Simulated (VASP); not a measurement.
Crystal: Cr.

```xyz
4
Lattice="2.5693 0.0000 0.0000 -1.2846 2.2250 0.0000 0.0000 0.0000 8.3912" Properties=species:S:1:pos:R:3 pbc="T T T"
Cr    0.0000    0.0000    0.0000
Cr    0.0000    0.0000    4.1956
Cr    0.0000    1.4834    2.0978
Cr    1.2846    0.7417    6.2934
```

This isn't the form of Cr at room conditions, which is bcc.

| Quantity | Value |
| --- | --- |
| Program | VASP 6.6.1 |
| Task | relaxation of cell and atoms |
| Functional | RPBE |
| Potentials or basis | VASP PAW PBE potentials, release 64 (Cr_pv) |
| Cutoff | 600 eV |
| k mesh | 14 × 14 × 4 |
| Occupations | fermi-dirac, width 0.1 eV |
| Spin | no spin polarisation |

At the start: pressure 2.7 GPa; volume 11.99 Å³/atom.

Question: How do energy, volume and symmetry change on relaxing?

Answer: Over 8 steps the energy falls by 19.5 meV/atom and the volume is 12.15 Å³/atom (+1.3 %); space group P6_3/mmc (No. 194, to 0.1 Å) before and after.

Step by step:
```csv
step,energy change (eV),largest force (eV/Å),pressure (GPa),volume (Å³)
1,0.0000,0.0000,2.69,47.97
2,-0.0214,0.0000,-3.60,49.37
3,-0.0217,0.0000,-3.11,49.25
4,-0.0407,0.0000,-3.48,49.33
5,-0.0654,0.0000,-3.89,49.52
6,-0.0663,0.0000,-3.88,49.48
7,-0.0778,0.0000,0.12,48.57
8,-0.0778,0.0000,0.01,48.59
```

Final structure:
```
Cr
1.0
     2.51811    0.00000    0.00000
    -1.25905    2.18074    0.00000
     0.00000    0.00000    8.84852
Cr
4
Direct
  0.00000 0.00000 0.00000
  0.00000 0.00000 0.50000
  0.33333 0.66667 0.25000
  0.66667 0.33333 0.75000
```

Caveat: the highest band isn't always empty, so the run may have too few bands; the PAW data sets were made with another functional, which shifts forces and pressure a little; the run has no spin polarisation.

The RPBE cell relaxation behind this (4 atoms in its input) needed 5.1 min of wall time on one MPI rank of Intel Xeon 6975P-C (Granite Rapids). Launch command: `mpirun -np 1 vasp_std > vasp.out`. The host was shared with other jobs, which can slow a run.

Refining the calculation:

There is a warning in the output of the VASP run above:

```
Your highest band is occupied at some k-points! Unless you are
performing a calculation for an insulator or semiconductor, without
unoccupied bands, you have included TOO FEW BANDS!! Please increase
the parameter NBANDS in file INCAR to ensure that the highest band
is unoccupied at all k-points. It is always recommended to include
a few unoccupied bands to accelerate the convergence of
molecular-dynamics runs (even for insulators or semiconductors),
since the presence of unoccupied bands improves wavefunction
prediction and helps to suppress 'band-crossings'.
```

With 28 bands the highest one wasn't always empty. A run without an empty band can't tell whether further states should be occupied, and if they should, its results are off.

The run was repeated with this line in the INCAR, and nothing else changed:

```
NBANDS = 40
```

The warning no longer appears.

|  | first run | second run |
| --- | --- | --- |
| relaxed volume per atom (Å³) | 12.15 | 12.15 |
| relaxed length of the first cell vector (Å) | 2.518 | 2.518 |
| relaxed length of the third cell vector (Å) | 8.849 | 8.851 |

Here the values hardly move, which could only be known by checking.

Both runs used VASP 6.6.1, the later one in a build with local bug fixes. The second took 9.4 min on one core of an Intel Xeon 6975P-C, on a shared host.
